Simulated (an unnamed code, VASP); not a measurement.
# Cross-check of TePtS between VASP and the unnamed code, part 2 of 3

Aim: how closely do two programs agree when they are given the same cell, functional and k mesh? The cell is taken from a series of runs on this material, whose earlier steps may have relaxed, scaled, displaced or heated it; both programs get it as it stands.

VASP 6.6.1 and the unnamed code.

So far: The structure; VASP: zone-centre phonons, PBE, pair 1.

## 3. The unnamed code: zone-centre phonons, PBE, pair 1

Level of this step: the unnamed code beside VASP: Kohn-Sham DFT, plane waves, PBE (unnamed code).

The unnamed code runs on its PAW soft_1 files.

The same cell, functional and mesh now go to the unnamed code, which takes its cutoff from its data sets.

input.yaml reads:

```yaml
crystal:
  lattice:
    - [3.8106982977, 0.0, 0.0]
    - [-1.9053491489, 3.2341583014, 0.0]
    - [0.0, 0.0, 30.0]
  atoms:
    - { symbol: Pt, position: [0.0004499356, 0.0008998712, 0.3350942099] }
    - { symbol: S, position: [0.3352626499, 0.6705252998, 0.3752328795] }
    - { symbol: Te, position: [0.6642874145, 0.328574829, 0.2863395772] }
  periodic: [true, true, false]
kpoints:
  mp_grid: { grid: [9, 9, 1] }
hamiltonian:
  xc: pbe
  pseudopotentials: { kind: paw, paw: { folder: soft_1 } }
scf:
  occupations: { method: fixed }
output:
  eigenvalues: true
phonons:
  method: dfpt
```

The run is started by

```bash
$ dft run input.yaml --threads 4 --pin off --max-ram 16384MiB --backend cpu --events-out ev --progress --plain --runs-dir out
```

Numbers of over 12 decimals in the logs are rounded to 6 here.

The log of the run:

```text
zone centre: on kpoints.mp_grid the ground state, and the responses unless they are solved on pairs of k-points, stand on 25 of the mesh's 81 k-points, reduced under 2 symmetry operations, with k and −k counted as one. Each operation leaves every solved displacement unchanged or reverses it
Engine: dft, aarch64-unknown-linux-gnu
Pseudopotentials: kind: paw
Pseudopotential: Pt, paw, valence charge 18, recommended cutoff 420 eV (normal), soft_1/Pt.paw
Pseudopotential: S, paw, valence charge 6, recommended cutoff 420 eV (normal), soft_1/S.paw
Pseudopotential: Te, paw, valence charge 16, recommended cutoff 420 eV (normal), soft_1/Te.paw
Functional definition: PBE
  parameter kappa = 0.804
  parameter beta = 0.066725
  exchange = pbe_x(kappa = kappa, mu = beta*pi^2/3)
  correlation = pbe_c(beta = beta)
Crystal: 3 atoms, lattice volume = 369.732 Å³
Basis set: ecut = 420 eV, 7233 PW (Γ), exchange–correlation on 54×54×432 points (8 copies of the dense FFT grid, shifted against one another)
Bands: 24, of which v1, the nominal top of the filled ones, is band 20 counted from 1 (19 counted from 0)
Symmetry: 2 space group operations
k-points: 25 of 81 (time reversal used)
Non-local potential: Pt, projectors of the file, l = 0: 3, l = 1: 2, l = 2: 2, l = 3: 1
Non-local potential: S, projectors of the file, l = 0: 2, l = 1: 2, l = 2: 1
Non-local potential: Te, projectors of the file, l = 0: 2, l = 1: 2, l = 2: 2, l = 3: 1
PAW form: soft (Blöchl's): semilocal exchange-correlation on the pseudo side does not see the compensation charge
PAW one-centre angular grid: Pt, 590 points (default); XC on 64 Gauss nodes
PAW one-centre angular grid: S, 110 points (default); XC on 64 Gauss nodes
PAW one-centre angular grid: Te, 590 points (default); XC on 64 Gauss nodes
Initial density: superposition of atomic densities (neutral atoms: chi_scale 0, normalization atom)
Initial wavefunctions: pseudopotential atomic-orbital guess
Functional: x = pbe(κ = 0.804, μ = 0.219515), c = pbe(β = 0.066725)
SCF iter   1: F=—  HF=-20408.645571 eV  |F-HF|=—  |Δ(HF+E_count)|=         —  Δρ=3.23e-2  dr2=5.95e0  ethr=3.10e-3  ⟨swp⟩=7.4  Hψ=3275  notcnv=0  defer=49
preconditioner: auto → none  [insulator: Δε(μ)=1.400 eV  Ē_g=8.387 eV  n_scr=16 (ndim 8)  ℏωp=9.1 eV  f_vac=0.777  ε∞_Penn≈2.2]
SCF iter   2: F=—  HF=-20413.237334 eV  |F-HF|=—  |Δ(HF+E_count)|=    4.59e0  Δρ=5.12e-2  dr2=7.05e1  ethr=3.10e-3  ⟨swp⟩=6.2  Hψ=2159  notcnv=0  defer=48  recentre
SCF iter   3: F=—  HF=-20408.229195 eV  |F-HF|=—  |Δ(HF+E_count)|=    5.01e0  Δρ=1.79e-2  dr2=5.62e0  ethr=3.10e-3  ⟨swp⟩=6.0  Hψ=2086  notcnv=0  defer=50
SCF iter   4: F=—  HF=-20407.687363 eV  |F-HF|=—  |Δ(HF+E_count)|=   5.42e-1  Δρ=1.16e-2  dr2=4.16e-1  ethr=3.10e-3  ⟨swp⟩=4.2  Hψ=1179  notcnv=0  defer=50
SCF iter   5: F=—  HF=-20407.702034 eV  |F-HF|=—  |Δ(HF+E_count)|=   1.47e-2  Δρ=5.71e-3  dr2=7.83e-1  ethr=1.04e-3  ⟨swp⟩=4.4  Hψ=1296  notcnv=0  defer=50
SCF iter   6: F=—  HF=-20407.642876 eV  |F-HF|=—  |Δ(HF+E_count)|=   5.92e-2  Δρ=2.17e-3  dr2=7.13e-2  ethr=1.04e-3  ⟨swp⟩=2.7  Hψ=841  notcnv=0  defer=50
SCF iter   7: F=—  HF=-20407.641332 eV  |F-HF|=—  |Δ(HF+E_count)|=   1.54e-3  Δρ=8.84e-4  dr2=2.13e-2  ethr=1.78e-4  ⟨swp⟩=2.5  Hψ=904  notcnv=0  defer=50
SCF iter   8: F=—  HF=-20407.640048 eV  |F-HF|=—  |Δ(HF+E_count)|=   1.28e-3  Δρ=4.11e-4  dr2=3.05e-3  ethr=5.32e-5  ⟨swp⟩=2.8  Hψ=815  notcnv=0  defer=50
SCF iter   9: F=—  HF=-20407.639965 eV  |F-HF|=—  |Δ(HF+E_count)|=   8.29e-5  Δρ=1.17e-4  dr2=3.41e-4  ethr=7.63e-6  ⟨swp⟩=3.1  Hψ=1020  notcnv=0  defer=50
SCF iter  10: F=—  HF=-20407.639958 eV  |F-HF|=—  |Δ(HF+E_count)|=   7.77e-6  Δρ=4.91e-5  dr2=9.18e-6  ethr=8.54e-7  ⟨swp⟩=2.4  Hψ=993  notcnv=0  defer=50
SCF iter  11: F=—  HF=-20407.639959 eV  |F-HF|=—  |Δ(HF+E_count)|=   1.42e-6  Δρ=2.56e-5  dr2=5.45e-6  ethr=2.29e-8  ⟨swp⟩=4.0  Hψ=1508  notcnv=0  defer=50
SCF iter  12: F=—  HF=-20407.639959 eV  |F-HF|=—  |Δ(HF+E_count)|=   3.43e-7  Δρ=1.51e-5  dr2=7.88e-6  ethr=1.36e-8  ⟨swp⟩=3.5  Hψ=1241  notcnv=0  defer=50
SCF iter  13: F=—  HF=-20407.639955 eV  |F-HF|=—  |Δ(HF+E_count)|=   4.52e-6  Δρ=6.93e-6  dr2=1.01e-6  ethr=1.36e-8  ⟨swp⟩=1.1  Hψ=604  notcnv=0  defer=50
SCF iter  14: F=—  HF=-20407.640065 eV  |F-HF|=—  |Δ(HF+E_count)|=   1.10e-4  Δρ=1.35e-6  dr2=1.31e-8  ethr=2.54e-9  ⟨swp⟩=2.6  Hψ=869  notcnv=0  defer=49
SCF iter  15: F=—  HF=-20407.640065 eV  |F-HF|=—  |Δ(HF+E_count)|=   4.27e-9  Δρ=4.77e-7  dr2=9.44e-10  ethr=3.27e-11  ⟨swp⟩=3.7  Hψ=1449  notcnv=0  defer=49
SCF iter  16: F=—  HF=-20407.640065 eV  |F-HF|=—  |Δ(HF+E_count)|=  2.91e-11  Δρ=1.84e-7  dr2=7.90e-10  ethr=2.36e-12  ⟨swp⟩=3.6  Hψ=1375  notcnv=0  defer=49
SCF iter  17: F=-20407.640065 eV  HF=-20407.640065 eV  |F-HF|=7.28e-12  |Δ(HF+E_count)|=  1.02e-10  Δρ=6.82e-8  dr2=1.10e-11  ethr=1.00e-12  ⟨swp⟩=22.4  Hψ=7041  notcnv=0
SCF 1 converged in 17 iterations: F = -20407.640065 eV  dr2 = 1.10e-11
  greatest PAW one-centre occupation: 1.000 electrons in one spin orbital (limit 2), on the Pt atom at site 0 (counted from 0), in its partial waves of l = 0
DFPT response loops at Γ: preconditioner auto → none (the input reference at scf.mixing.eps_inf says where Resta's filter doesn't serve); β = 0.50; Broyden in place of MSR1
SCF converged after 17 iterations
Free energy (F): -20407.640065 eV
Harris-Foulkes:  -20407.640065 eV  (|F-HF|=7.28e-12)
Internal energy: -20407.640065 eV  (E = F + TS)
E sigma→0 (E₀):  -20407.640065 eV
Fermi energy:    -5.463968 eV
--- Per-component energies (eV) ---
  E_band       = -1205.166619
  E_kinetic    = 872.576056
  E_local      = -77314.350061  (includes V_loc(G=0)·N_el)
  E_nonlocal   = 303.475290
  E_hartree    = 38055.688997
  E_xc         = -442.782885
  E_vxc        = -454.770301  (∫ρ·V_xc dr)
  E_paw        = -14763.634819  (= ΣΔE_a)
  E_vpaw       = -723.476717  (= ΣTr[D̂ρ^β])
  E_aug_tail   = 0.001192  (compensation charges beyond the density's cutoff)
  E_ewald      = 32881.386166
  E_smearing   = -0.000000  (= −TS)
  E_closure    = -0.000000  (closes the sum)
  Σ components = -20407.640065   (vs F -20407.640065, Δ=0.00e0)
--- Band table (eV; the first three rows and the last of 25) ---
  k-point 0: bands = [... 16 lower, -7.2711, -5.9954, -5.6035, -5.4640, -2.6378 (-2.6378°), -2.6148 (-2.6148°), -1.6112, -0.5804]
  k-point 1: bands = [... 16 lower, -7.4150, -6.1056, -5.6400, -5.5154, -3.4355, -2.8608, -1.3140, -0.2651]
  k-point 2: bands = [... 16 lower, -7.8073, -6.3244, -5.9240, -5.6047, -4.3419, -3.1332, -0.6895, -0.2638]
  k-point 24: bands = [... 16 lower, -8.0128, -7.2647, -7.0284, -5.9066, -4.3794, -3.5806, -0.1605, 0.5793]
  ° read free of the cell's end (the report's vacuum.weakly_bound_levels)
--- Phonons (Γ-DFPT): 9 representative perturbations + reference, on 25 of 81 k-points (Σ response iterations 41) ---
  k mesh reduced under 2 symmetry operations, with k and −k counted as one. Each operation leaves every solved displacement unchanged or reverses it
  ASR residual: 8.664e-5 → 0.000e0 eV/Å²; symmetrization residual: 1.729e-5 eV/Å²
  ASR residual per site (eV/Å²): 1.81e-5 2.78e-5 8.66e-5
  Γ frequencies (cm⁻¹): 0.00 0.00 0.00 167.07 167.77 177.72 243.50 251.48 289.46
  non-analytic LO–TO correction: not included (Born effective charges unavailable; polar crystals: no LO–TO splitting at Γ)
```

Run time: 80 s. Hardware: 4 threads of Arm Neoverse V1, shared host; peak memory 1.3 GiB.

## 4. Differences

Known differences besides the potentials themselves: fixed occupations in the unnamed code, narrow Gaussian smearing in VASP; the unnamed code cuts the interaction across the vacuum, VASP repeats the sheet with a dipole correction; the data sets hold 40 valence electrons in the unnamed code (on its PAW soft_1 files) and 22 in VASP; the cutoff is 420 eV in the unnamed code and 500 eV in VASP. Total energies have different zeros and are not compared.

Both answers:

| quantity | unnamed code | VASP | difference |
| --- | --- | --- | --- |
| optical mode 1 (cm⁻¹) | 167.1 | 166.6 | +0.30 % |
| optical mode 2 (cm⁻¹) | 167.8 | 167.2 | +0.32 % |
| optical mode 3 (cm⁻¹) | 177.7 | 177.0 | +0.42 % |
| optical mode 4 (cm⁻¹) | 243.5 | 242.5 | +0.39 % |
| optical mode 5 (cm⁻¹) | 251.5 | 250.4 | +0.42 % |
| optical mode 6 (cm⁻¹) | 289.5 | 290.7 | -0.42 % |

Modes are paired by rising frequency, not by their patterns, so a pair may set unlike modes beside each other; they are those without the splitting of longitudinal modes. With vacuum in the cell, a pressure given here is an average over mostly empty space and none of the material.

## 5. The unnamed code: zone-centre phonons, PBE, pair 2

Second derivatives magnify differences that forces hide, and they need a tight electronic threshold.

The cell is taken from a series of runs on this material, whose earlier steps may have relaxed, scaled, displaced or heated it; both programs get it as it stands.

input.yaml, the sections that differ from step 3:

```yaml
crystal:
  lattice:
    - [3.7725913148, 0.0, 0.0]
    - [-1.8862956574, 3.2671599167, 0.0]
    - [0.0, 0.0, 30.0]
  atoms:
    - { symbol: Pt, position: [0.0, 0.0, 0.3350961842] }
    - { symbol: S, position: [0.3333333333, 0.6666666667, 0.3752280466] }
    - { symbol: Te, position: [0.6666666667, 0.3333333333, 0.2863424358] }
  periodic: [true, true, false]
# kpoints, hamiltonian, scf, output, phonons: as in step 3
```

The log of the run:

```text
[...]
Crystal: 3 atoms, lattice volume = 369.770 Å³
Basis set: ecut = 420 eV, 7265 PW (Γ), exchange–correlation on 54×54×432 points (8 copies of the dense FFT grid, shifted against one another)
Bands: 24, of which v1, the nominal top of the filled ones, is band 20 counted from 1 (19 counted from 0)
Symmetry: 6 space group operations
k-points: 25 of 81 (irreducible under 2 space group operations, time reversal used)
[...]
k-point 2: bands = [... 16 lower, -7.8406, -6.3476, -5.8598, -5.6405, -4.3554, -3.0985, -0.7049, -0.2162]
  k-point 24: bands = [... 16 lower, -7.9543, -7.2888, -7.0457, -5.8880, -4.3969, -3.5298, -0.2097, 0.5772]
  ° read free of the cell's end (the report's vacuum.weakly_bound_levels)
[...]
ASR residual: 3.308e-4 → 0.000e0 eV/Å²; symmetrization residual: 3.348e-5 eV/Å²
  ASR residual per site (eV/Å²): 3.31e-4 4.52e-5 4.60e-5
  Γ frequencies (cm⁻¹): 0.00 0.00 0.00 167.53 167.53 177.77 247.68 247.68 289.44
[...]
[key lines of the parts left out:]
SCF converged after 16 iterations
Free energy (F): -20407.643875 eV
Fermi energy:    -5.509268 eV
```

Run time: 55 s. Hardware: 4 threads of Arm Neoverse V1, shared host; peak memory 1.3 GiB.

## 6. VASP: zone-centre phonons, PBE, pair 2

The same cell, functional and mesh now go to VASP, with its own data sets.

INCAR reads:

```
SYSTEM = TePtS
PREC = Accurate
ENCUT = 500
EDIFF = 1E-08
NELM = 120
ISMEAR = 0
SIGMA = 0.01
LREAL = .FALSE.
ALGO = Normal
GGA = PE
NBANDS = 17
LASPH = .TRUE.
LORBIT = 11
LWAVE = .FALSE.
LCHARG = .FALSE.
ISIF = 2
LDIPOL = .TRUE.
IDIPOL = 3
DIPOL = 0.5 0.5 0.332
LVHAR = .TRUE.
IBRION = 8
GGA_COMPAT = .FALSE.
EFERMI = MIDGAP
NELMDL = -8
KPAR = 2
```

POSCAR reads:

```
TePtS
1.0
    3.7725913148      0.0000000000      0.0000000000
   -1.8862956574      3.2671599167      0.0000000000
    0.0000000000      0.0000000000     30.0000000000
Pt S Te
1 1 1
Direct
    0.0000000000      0.0000000000      0.3350961842
    0.3333333333      0.6666666667      0.3752280466
    0.6666666667      0.3333333333      0.2863424358
```

KPOINTS reads:

```
Automatic mesh
0
Gamma
9 9 1
0 0 0
```

PAW data sets: Pt, S and Te (PBE family, release 64).

The run is started by

```bash
$ mpirun -np 2 vasp_std
```

The log of the run:

```text
[... set-up lines as in an earlier step ...]
 entering main loop
       N       E                     dE             d eps       ncg     rms          rms(c)
DAV:   1     0.168323683886E+03    0.16832E+03   -0.64670E+03   408   0.864E+02
DAV:   2     0.462026032499E+01   -0.16370E+03   -0.15520E+03   697   0.155E+02
DAV:   3    -0.148533135529E+02   -0.19474E+02   -0.19349E+02   508   0.676E+01
DAV:   4    -0.152379739184E+02   -0.38466E+00   -0.38395E+00   583   0.114E+01
[...]
DAV:  29    -0.141937807719E+02   -0.38656E-07    0.29901E-11   421   0.628E-05    0.518E-05
DAV:  30    -0.141937808122E+02   -0.40345E-07   -0.39179E-11   375   0.553E-05    0.318E-05
DAV:  31    -0.141937808222E+02   -0.99474E-08    0.24265E-10   394   0.232E-05
   1 F= -.14193781E+02 E0= -.14193781E+02  d E =0.000000E+00
 Linear response reoptimize wavefunctions to high precision
DAV:   1    -0.141937808331E+02   -0.10910E-07    0.25250E-10   371   0.201E-05
DAV:   2    -0.141937808331E+02   -0.34561E-10    0.30186E-10   440   0.543E-06
 Linear response DOF=           6
 Linear response progress:
[...]
RMM:   9    -0.398631523097E-01    0.70413E-07   -0.47377E-08  2516   0.136E-04    0.949E-05
RMM:  10    -0.398631336973E-01    0.18612E-07   -0.25824E-08  2535   0.632E-05    0.288E-05
RMM:  11    -0.398631413507E-01   -0.76534E-08   -0.36163E-08  2554   0.296E-05    0.771E-06
 first order change of Fermi-energy   0.18850E-03
 force on displaced ion       3 direction 1 :  -8.489  -0.000  -0.000
 Linear response progress:
  Degree of freedom:   6/  6
       N       E                     dE             d eps       ncg     rms          rms(c)
RMM:   1    -0.800320997935E-01   -0.80032E-01    0.30100E-02  1110   0.119E+00
RMM:   2    -0.757872793317E-01    0.42448E-02   -0.29900E-03   731   0.331E-01    0.240E-01
RMM:   3    -0.742437237644E-01    0.15436E-02   -0.14808E-02   763   0.446E-01    0.252E-01
RMM:   4    -0.715842635621E-01    0.26595E-02   -0.19232E-03   715   0.193E-01    0.907E-02
[...]
RMM:  18    -0.718420412085E-01    0.49123E-06   -0.18166E-08   771   0.623E-05    0.917E-06
RMM:  19    -0.718417008382E-01    0.34037E-06   -0.66870E-08   779   0.484E-05    0.666E-06
RMM:  20    -0.718417019405E-01   -0.11023E-08    0.41409E-09   749   0.246E-05    0.242E-06
 first order change of Fermi-energy  -0.47919E-01
 force on displaced ion       3 direction 3 :   0.000   0.000  -9.739
 Linear response finished
```

OUTCAR, selected parts (step 6):

```text
  Total        0.5092888      0.5092888     -0.1023650      0.0000000      0.0000000     -0.0000000
  in kB        2.2066999      2.2066999     -0.4435378      0.0000000      0.0000000     -0.0000000
  external PRESSURE =       1.3232873 kB  Pullay stress =       0.0000000 kB

 POSITION                                       TOTAL-FORCE (eV/Angst)
 -----------------------------------------------------------------------------------
      0.00000      0.00000     10.05289        -0.000000      0.000000     -0.001530
     -0.00000      2.17811     11.25684        -0.000000      0.000000     -0.030246
      1.88630      1.08905      8.59027         0.000000     -0.000000      0.031776
 -----------------------------------------------------------------------------------
    total drift:                               -0.000000      0.000000     -0.000505

[... 2 further parts left out ...]
```

## 7. Comparison

What differs besides the data sets and the points named for the pairs above, as far as they apply: the data sets hold 40 valence electrons in the unnamed code (on its PAW soft_1 files) and 22 in VASP. Total energies have different zeros and are not compared.

The two programs side by side:

```
                  quantity  unnamed  VASP  difference
optical mode 1 to 2 (cm⁻¹)   167.5  167.0     +0.30 %
     optical mode 3 (cm⁻¹)   177.8  177.0     +0.42 %
optical mode 4 to 5 (cm⁻¹)   247.7  246.7     +0.41 %
     optical mode 6 (cm⁻¹)   289.4  290.6     -0.41 %
```

Modes are paired by rising frequency, not by their patterns, so a pair may set unlike modes beside each other; they are those without the splitting of longitudinal modes. With vacuum in the cell, a pressure given here is an average over mostly empty space and none of the material.

## Rerun: the dipole correction in a response run

The input of VASP's phonon run in step 6 combines linear response (IBRION = 8) with the dipole correction (LDIPOL). VASP doesn't warn of that, but in this version the combination can spoil the modes that move atoms along the normal.

The rerun leaves the dipole correction out. Changes to INCAR:

```diff
-LDIPOL = .TRUE.
-IDIPOL = 3
-DIPOL = 0.5 0.5 0.332
-LVHAR = .TRUE.
```

VASP rounds the bands to 20 for these ranks. Before and after:

| run | LDIPOL |
| --- | --- |
| first run | on |
| rerun | off |
| finite displacements | on |

The modes in cm⁻¹, with imaginary ones negative and each column sorted, so that a row need not be the same vibration throughout:

| no. | first run | rerun | finite displacements | unnamed code, unchanged |
| --- | --- | --- | --- | --- |
| 1 | -4.6 | -0.1 | 0.0 | 0.0 |
| 2 | 0.0 | -0.1 | 0.0 | 0.0 |
| 3 | 0.0 | 0.0 | 0.0 | 0.0 |
| 4 | 167.0 | 167.0 | 167.0 | 167.5 |
| 5 | 167.0 | 167.0 | 167.0 | 167.5 |
| 6 | 177.0 | 177.8 | 177.6 | 177.8 |
| 7 | 246.7 | 246.7 | 246.7 | 247.7 |
| 8 | 246.7 | 246.7 | 246.7 | 247.7 |
| 9 | 290.6 | 289.1 | 289.2 | 289.4 |

Finite displacements (IBRION = 6) are an independent check, and do work with the dipole correction. Row by row, the rerun and that check differ by at most 0.2 cm⁻¹. The first run was on 2 MPI ranks of Intel Xeon Platinum 8259CL at 2.50GHz (Skylake/Cascade Lake), shared host. The new runs used another build of VASP 6.6.1, on 8 MPI ranks of AMD EPYC (Zen 3) in a virtual machine, shared host.

Other runs of this study shared this setting, and were rerun too (modes are numbered from the lowest):

| run | quantity | first | rerun |
| --- | --- | --- | --- |
| PBE phonon run, first cell vector 3.811 Å | mode 1 (cm⁻¹) | -4.6 | 0.0 |
|  | mode 9 (cm⁻¹) | 290.7 | 289.1 |

Row by row, the first run and the rerun differ by at most 4.6 cm⁻¹. Row by row, the rerun and the unnamed code differ by at most 1.1 cm⁻¹. The other numbers above are still those of the first settings.

(Continued in part 3 of 3.)

[Lines on the potential files, build, host, timing and source positions are cut from VASP's logs without a mark.]

[Logs are printed without paths, hosts, clocks, repeated set-up lines and the standing remarks that a program may print on its own settings, such as how far it seeks lower states.]

[Hosts, paths, dates, database ids (printed as entryN), source tags and the programs' standing remarks are cut or masked in the printed files.]
